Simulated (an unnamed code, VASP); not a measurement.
# MoSe2 in two plane-wave programs

Aim: how closely do two programs agree when they are given the same cell, functional and k mesh? Of the first pair: The structure shown is the start of the unnamed-code relaxation below; VASP solves that cell, so the two are compared at the walk's first step.

Main program and level: unnamed code; plane waves, with VASP 6.6.1 beside it; PBE.

## 1. Set-up

The cell holds 3 atoms: 1 Mo and 2 Se. Its edges and angles: a = 3.292 Å, b = 3.292 Å, c = 30.420 Å, α = 90.0°, β = 90.0°, γ = 120.0°. Vacuum lies along c. The height across the vacuum is the one that the program set for its solve, not the one typed.

## 2. The unnamed code: relaxation, PBE

The unnamed code runs on its default PAW (the set named soft_2) files.

The two programs are compared at the cell with which this relaxation starts, whose forces are those of its first step.

The input, input.yaml:

```yaml
crystal:
  lattice:
    - [3.29197341, 0.0, 0.0]
    - [-1.64598671, 2.8509326, 0.0]
    - [0.0, 0.0, 19.579974]
  atoms:
    - { symbol: Mo, position: [0.66666667, 0.33333333, 0.5] }
    - { symbol: Se, position: [0.0, 0.0, 0.58453093] }
    - { symbol: Se, position: [0.0, 0.0, 0.41546907] }
  periodic: [true, true, false]
kpoints:
  mp_grid: { grid: [9, 9, 1] }
scf:
  occupations: { method: fermi_dirac, width: 0.05 }
hamiltonian:
  xc: pbe
  pseudopotentials: { kind: paw }
output:
  forces: true
  stress: true
relax:
  f_tol: 0.02
  max_steps: 50
  cell: {}
```

Launch:

```
$ dft run input.yaml --threads 4 --pin off --max-ram 8192MiB --backend cpu --events-out ev --progress --plain --runs-dir out
```

Some long numbers in the logs are rounded to 6 decimals here.

The log of the run:

```text
Warning: crystal.periodic: the lattice vector that does not repeat stood 0.000° off the slab's normal, 19.580 Å along it as the deck builds it. The run solves the slab on a vector along the normal, 30.420 Å long, with every atom where it was (on the deck's vector they left 16.27 Å outside them, and the widest stretch free of ions among them is 1.66 Å). A fractional position that the run reports is one of the run's ce [...]
crystal.periodic: the lattice vector that does not repeat stood 0.000° off the slab's normal, 19.580 Å along it as the deck builds it. The run solves the slab on a vector along the normal, 30.420 Å long, with every atom where it was (on the deck's vector they left 16.27 Å outside them, and the widest stretch free of ions among them is 1.66 Å). A fractional position that the run reports is one of the run's cell, which [...]
Engine: dft, x86_64-unknown-linux-gnu
Pseudopotentials: kind: paw
Pseudopotential: Mo, paw, valence charge 14, recommended cutoff 420 eV (normal), Mo.paw
Pseudopotential: Se, paw, valence charge 16, recommended cutoff 420 eV (normal), Se.paw
Functional definition: PBE
  parameter kappa = 0.804
  parameter beta = 0.066725
  exchange = pbe_x(kappa = kappa, mu = beta*pi^2/3)
  correlation = pbe_c(beta = beta)
Crystal: 3 atoms, lattice volume = 285.502 Å³
Basis set: ecut = 420 eV, 5681 PW (Γ), exchange–correlation on 48×48×432 points (8 copies of the dense FFT grid, shifted against one another)
Bands: 28, of which v1, the nominal top of the filled ones, is band 23 counted from 1 (22 counted from 0)
Symmetry: 12 space group operations
Space group: P-6m2 (ITA 187), of the structure as read, at distance tolerance 6.6e-5 Å
k-points: 12 of 81 (time reversal used)
Non-local potential: Mo, projectors of the file, l = 0: 3, l = 1: 2, l = 2: 2, l = 3: 1
Non-local potential: Se, projectors of the file, l = 0: 2, l = 1: 2, l = 2: 3, l = 3: 1
PAW form: soft (Blöchl's): semilocal exchange-correlation on the pseudo side does not see the compensation charge
PAW one-centre angular grid: Mo, 590 points (default); XC on 64 Gauss nodes
PAW one-centre angular grid: Se, 590 points (default); XC on 64 Gauss nodes
Initial density: superposition of atomic densities (neutral atoms: chi_scale 0, normalization atom), corrected by the library's trained network
Initial wavefunctions: pseudopotential atomic-orbital guess
Functional: x = pbe(κ = 0.804, μ = 0.219515), c = pbe(β = 0.066725)
SCF iter   1: F=—  HF=-15896.205129 eV  |F-HF|=—  |Δ(HF+E_count)|=         —  Δρ=2.27e-3  dr2=3.72e-3  ethr=1.77e-3  ⟨swp⟩=14.3  Hψ=2301  notcnv=0
preconditioner: auto → Resta (q_TF=auto, 2.013 Å⁻¹)  ε∞=2.2  [insulator: Δε(μ)=1.510 eV  Ē_g=8.423 eV  σ=0.050 eV  W_gap=1.00  n_scr=18 (ndim 8)  ℏωp=9.3 eV  f_vac=0.768  D(μ)=0.00/eV (n_scr^D=0)  ε∞_Penn≈2.2  vacuum switching on, ρ_ref=5.1e-3 e/Å³]
[...]
preconditioner: auto → Resta (q_TF=auto, 2.007 Å⁻¹)  ε∞=2.3  [insulator: Δε(μ)=1.488 eV  Ē_g=8.223 eV  σ=0.050 eV  W_gap=1.00  n_scr=18 (ndim 8)  ℏωp=9.2 eV  f_vac=0.765  D(μ)=0.00/eV (n_scr^D=0)  ε∞_Penn≈2.3  vacuum switching on, ρ_ref=4.9e-3 e/Å³]
SCF iter   2: F=—  HF=-15896.223291 eV  |F-HF|=—  |Δ(HF+E_count)|=   1.43e-3  Δρ=1.91e-3  dr2=3.00e-2  ethr=3.79e-5  ⟨swp⟩=2.9  Hψ=596  notcnv=0
SCF iter   3: F=—  HF=-15896.219861 eV  |F-HF|=—  |Δ(HF+E_count)|=   3.43e-3  Δρ=5.02e-4  dr2=5.27e-4  ethr=3.79e-5  ⟨swp⟩=2.8  Hψ=509  notcnv=0
SCF iter   4: F=—  HF=-15896.219718 eV  |F-HF|=—  |Δ(HF+E_count)|=   1.43e-4  Δρ=1.75e-4  dr2=2.73e-4  ethr=1.15e-6  ⟨swp⟩=3.7  Hψ=626  notcnv=0
SCF iter   5: F=—  HF=-15896.219689 eV  |F-HF|=—  |Δ(HF+E_count)|=   2.89e-5  Δρ=2.87e-5  dr2=2.17e-6  ethr=5.94e-7  ⟨swp⟩=2.8  Hψ=482  notcnv=0
SCF iter   6: F=—  HF=-15896.219692 eV  |F-HF|=—  |Δ(HF+E_count)|=   2.13e-6  Δρ=1.70e-5  dr2=1.31e-6  ethr=6.52e-10  ⟨swp⟩=8.4  Hψ=1726  notcnv=0
SCF iter   7: F=-15896.219691 eV  HF=-15896.219692 eV  |F-HF|=1.32e-7  |Δ(HF+E_count)|=   1.80e-8  Δρ=3.82e-6  dr2=1.65e-7  ethr=6.52e-10  ⟨swp⟩=4.1  Hψ=1469  notcnv=0
SCF 2 converged in 7 iterations: F = -15896.219691 eV  dr2 = 1.65e-7
relax step   2: F+E_penalty+E_count = -15896.21969138 eV  Δ(F+E_penalty+E_count) = -7.945e-3 eV  max|allowed force component| = 3.249e-1 eV/Å  Δτ_max = 0.0349 Å  P = -0.599 N/m  Ω = 290.252 Å³  energy of the carried Pulay correction = -1.342e-4 eV  fix = [c, alpha, beta]  reactions: c -0.000 N/m  (7 SCF iters, dr2 threshold 3.00e-7 eV, accepted)
[...]
relax step   3: F+E_penalty+E_count = -15896.22610477 eV  Δ(F+E_penalty+E_count) = -6.413e-3 eV  max|allowed force component| = 2.042e-2 eV/Å  Δτ_max = 0.0248 Å  P = -0.247 N/m  Ω = 291.617 Å³  energy of the carried Pulay correction = -1.724e-4 eV  fix = [c, alpha, beta]  reactions: c -0.000 N/m  (6 SCF iters, dr2 threshold 3.00e-7 eV, accepted)
[...]
relax step   4: F+E_penalty+E_count = -15896.22653262 eV  Δ(F+E_penalty+E_count) = -4.279e-4 eV  max|allowed force component| = 3.507e-3 eV/Å  Δτ_max = 0.0038 Å  P = +0.043 N/m  Ω = 290.210 Å³  energy of the carried Pulay correction = -1.331e-4 eV  fix = [c, alpha, beta]  reactions: c +0.000 N/m  (5 SCF iters, dr2 threshold 8.64e-8 eV, accepted)
[...]
relax step   5: F+E_penalty+E_count = -15896.22666055 eV  Δ(F+E_penalty+E_count) = -1.279e-4 eV  max|allowed force component| = 3.492e-3 eV/Å  Δτ_max = 0.0000 Å  P = +0.042 N/m  Ω = 290.210 Å³  fix = [c, alpha, beta]  reactions: c +0.000 N/m  stress off target by 4.18e-2 N/m on what of the cell is left free  SCF on the basis re-selected at this cell (its energy is not comparable with the rows above)  (7 SCF iters)
basis re-selected at this cell: Δ(F+E_penalty+E_count) = -1.279e-4 eV, ΔP = -0.001 N/m vs the last step (what re-selecting the basis moved, of the pressure what is left beyond the Pulay correction that the steps carried, after the strain that the cell walked since its last selection, with what the two solves' SCF thresholds leave and, on support functions, any second-order correction that the steps lacked; it is no m [...]
SCF converged after 7 iterations
Free energy (F): -15896.226661 eV
Harris-Foulkes:  -15896.226661 eV  (|F-HF|=1.90e-9)
Internal energy: -15896.226661 eV  (E = F + TS)
E sigma→0 (E₀):  -15896.226661 eV
Entropy (-TS):   -0.000000 eV (-0.000 meV/atom)
Fermi energy:    -4.594324 eV
--- Per-component energies (eV) ---
  E_band       = -1611.324164
  E_kinetic    = 678.081782
  E_local      = -124121.299588  (includes V_loc(G=0)·N_el)
  E_nonlocal   = -1047.949270
  E_hartree    = 61506.082960
  E_xc         = -392.186341
  E_vxc        = -425.748826  (∫ρ·V_xc dr)
  E_paw        = -7024.175023  (= ΣΔE_a)
  E_vpaw       = 293.427664  (= ΣTr[D̂ρ^β])
  E_aug_tail   = -0.001128  (compensation charges beyond the density's cutoff)
  E_ewald      = 54505.219947
  E_smearing   = -0.000000  (= −TS)
  E_closure    = -0.000000  (closes the sum)
  Σ components = -15896.226661   (vs F -15896.226661, Δ=0.00e0)
--- Forces (eV/Å), atoms counted from 1 ---
  atom   1  Mo     0.00000000     0.00000000    -0.00000000
  atom   2  Se    -0.00000000    -0.00000000     0.00349247
  atom   3  Se    -0.00000000    -0.00000000    -0.00349247
  max |Σ_I F_I| component: 1.39e-17 eV/Å
--- 2D stress c σ (N/m, compression-positive) ---
        0.041844       0.000000       0.000000
       -0.000000       0.041844       0.000000
        0.000000       0.000000       0.000000
  P = ½ c Tr σ = 0.0418 N/m
--- Relaxed structure (4 steps of the walk, 4 accepted, 1 SCFs on fresh bases) ---
  F+E_penalty+E_count = -15896.22666055 eV   max|allowed force component| = 3.492e-3 eV/Å   (the final SCF, on the basis selected at the relaxed cell)
  cell:  # Å, volume = 290.2103 Å³
    - [3.319007, 2.9104576969562843e-9, 0]
    - [-1.659504, 2.874345, 0]
    - [0, 0, 30.420454]
  atoms:
    - { symbol: Mo, position: [0.666667, 0.333333, 0.321823] }
    - { symbol: Se, position: [3.076152122351899e-17, -4.9343245492862377e-17, 0.376687] }
    - { symbol: Se, position: [3.0917535746055296e-17, -4.934324549302035e-17, 0.266958] }
```

The job ended after 4.5 s (4 threads of AMD EPYC 9R45 (Zen 5), shared host; peak memory 0.64 GiB).

In the SCF lines HF is the Harris–Foulkes energy and dr2 the Hartree energy of the density residual, in eV; the loop may stop once dr2 is under the threshold and the program's other checks hold. Hψ counts applications of the Hamiltonian.

## 3. VASP: single point, PBE, start cell, pair 1

The same cell, functional, mesh and smearing now go to VASP, with its own data sets.

Lines of VASP's logs that name or quote its potential files are left out.

The input, INCAR:

```
SYSTEM = MoSe2
PREC = Accurate
ENCUT = 400
EDIFF = 1E-06
NELM = 120
ISMEAR = -1
SIGMA = 0.05
LREAL = .FALSE.
ALGO = Normal
GGA = PE
NBANDS = 19
LASPH = .TRUE.
LORBIT = 11
LWAVE = .FALSE.
LCHARG = .FALSE.
ISIF = 2
LDIPOL = .TRUE.
IDIPOL = 3
DIPOL = 0.5 0.5 0.322
LVHAR = .TRUE.
GGA_COMPAT = .FALSE.
EFERMI = MIDGAP
NELMDL = -8
KPAR = 2
```

The input, POSCAR:

```
MoSe2
1.0
    3.2919730000      0.0000000000      0.0000000000
   -1.6459870000      2.8509330000      0.0000000000
    0.0000000000      0.0000000000     30.4204540000
Mo Se
1 2
Direct
    0.6666668692      0.3333333333      0.3218225145
    0.0000002025      1.0000000000      0.3762304138
    0.0000002025      1.0000000000      0.2674146152
```

The input, KPOINTS:

```
Automatic mesh
0
Gamma
9 9 1
0 0 0
```

PAW data sets: Mo_sv and Se (PBE family, release 64).

Launch:

```
$ mpirun -np 2 vasp_std
```

The log of the run:

```text
[banner, memory and clock lines left out]
running    2 mpi-ranks, on    1 nodes
 distrk:  each k-point on    1 cores,    2 groups
 distr:  one band on    1 cores,    1 groups

 POSCAR found type information on POSCAR MoSe
 POSCAR found :  2 types and       3 ions
 LDA part: xc-table for (Slater+PW92), standard interpolation
 POSCAR, INCAR and KPOINTS ok, starting setup
 FFT: planning ... GRIDC
 FFT: planning ... GRID_SOFT
 FFT: planning ... GRID
 WAVECAR not read
 entering main loop
       N       E                     dE             d eps       ncg     rms          rms(c)
DAV:   1     0.131847138396E+03    0.13185E+03   -0.11525E+04   648   0.831E+02
DAV:   2    -0.991862988737E+01   -0.14177E+03   -0.13831E+03   683   0.188E+02
DAV:   3    -0.208447684308E+02   -0.10926E+02   -0.10874E+02   634   0.492E+01
DAV:   4    -0.209677187514E+02   -0.12295E+00   -0.12258E+00   601   0.555E+00
DAV:   5    -0.209693777130E+02   -0.16590E-02   -0.16586E-02   565   0.634E-01
DAV:   6    -0.209694154642E+02   -0.37751E-04   -0.37749E-04   609   0.916E-02
DAV:   7    -0.209694162915E+02   -0.82729E-06   -0.82727E-06   574   0.127E-02
DAV:   8    -0.209694163178E+02   -0.26218E-07   -0.26034E-07   510   0.222E-03    0.179E+01
DAV:   9    -0.203478422064E+02    0.62157E+00   -0.81189E+00   473   0.168E+01    0.525E+00
DAV:  10    -0.202082263361E+02    0.13962E+00   -0.54480E+00   491   0.124E+01    0.509E+00
DAV:  11    -0.199737728737E+02    0.23445E+00   -0.11288E+00   494   0.611E+00    0.925E-01
DAV:  12    -0.199720700727E+02    0.17028E-02   -0.45872E-02   534   0.126E+00    0.675E-01
DAV:  13    -0.199697704535E+02    0.22996E-02   -0.94157E-03   520   0.628E-01    0.130E-01
DAV:  14    -0.199692939041E+02    0.47655E-03   -0.46197E-04   614   0.128E-01    0.611E-02
[...]
DAV:  19    -0.199695755472E+02   -0.96087E-04   -0.57363E-06   530   0.839E-03    0.299E-03
DAV:  20    -0.199696181015E+02   -0.42554E-04   -0.12570E-06   463   0.482E-03    0.251E-03
DAV:  21    -0.199696350950E+02   -0.16993E-04   -0.11079E-06   462   0.286E-03    0.153E-03
DAV:  22    -0.199696466134E+02   -0.11518E-04   -0.42682E-07   424   0.237E-03    0.667E-04
DAV:  23    -0.199696523979E+02   -0.57845E-05   -0.19877E-07   388   0.104E-03    0.465E-04
DAV:  24    -0.199696543558E+02   -0.19579E-05   -0.32246E-08   371   0.722E-04    0.153E-04
DAV:  25    -0.199696554988E+02   -0.11430E-05   -0.12933E-08   319   0.351E-04    0.121E-04
DAV:  26    -0.199696558537E+02   -0.35490E-06   -0.37094E-09   300   0.216E-04
   1 F= -.19969656E+02 E0= -.19969656E+02  d E =-.256097E-07
```

(Part 1 of 2 ends here.)

[Lines on the potential files, build, host, timing and source positions are cut from VASP's logs without a mark.]

[Logs are printed without paths, hosts, clocks, repeated set-up lines and the standing remarks that a program may print on its own settings, such as how far it seeks lower states.]

[Hosts, paths, dates, database ids (printed as entryN), source tags and the programs' standing remarks are cut or masked in the printed files.]

[VASP runs that did not converge can be left out without a line of their own.]
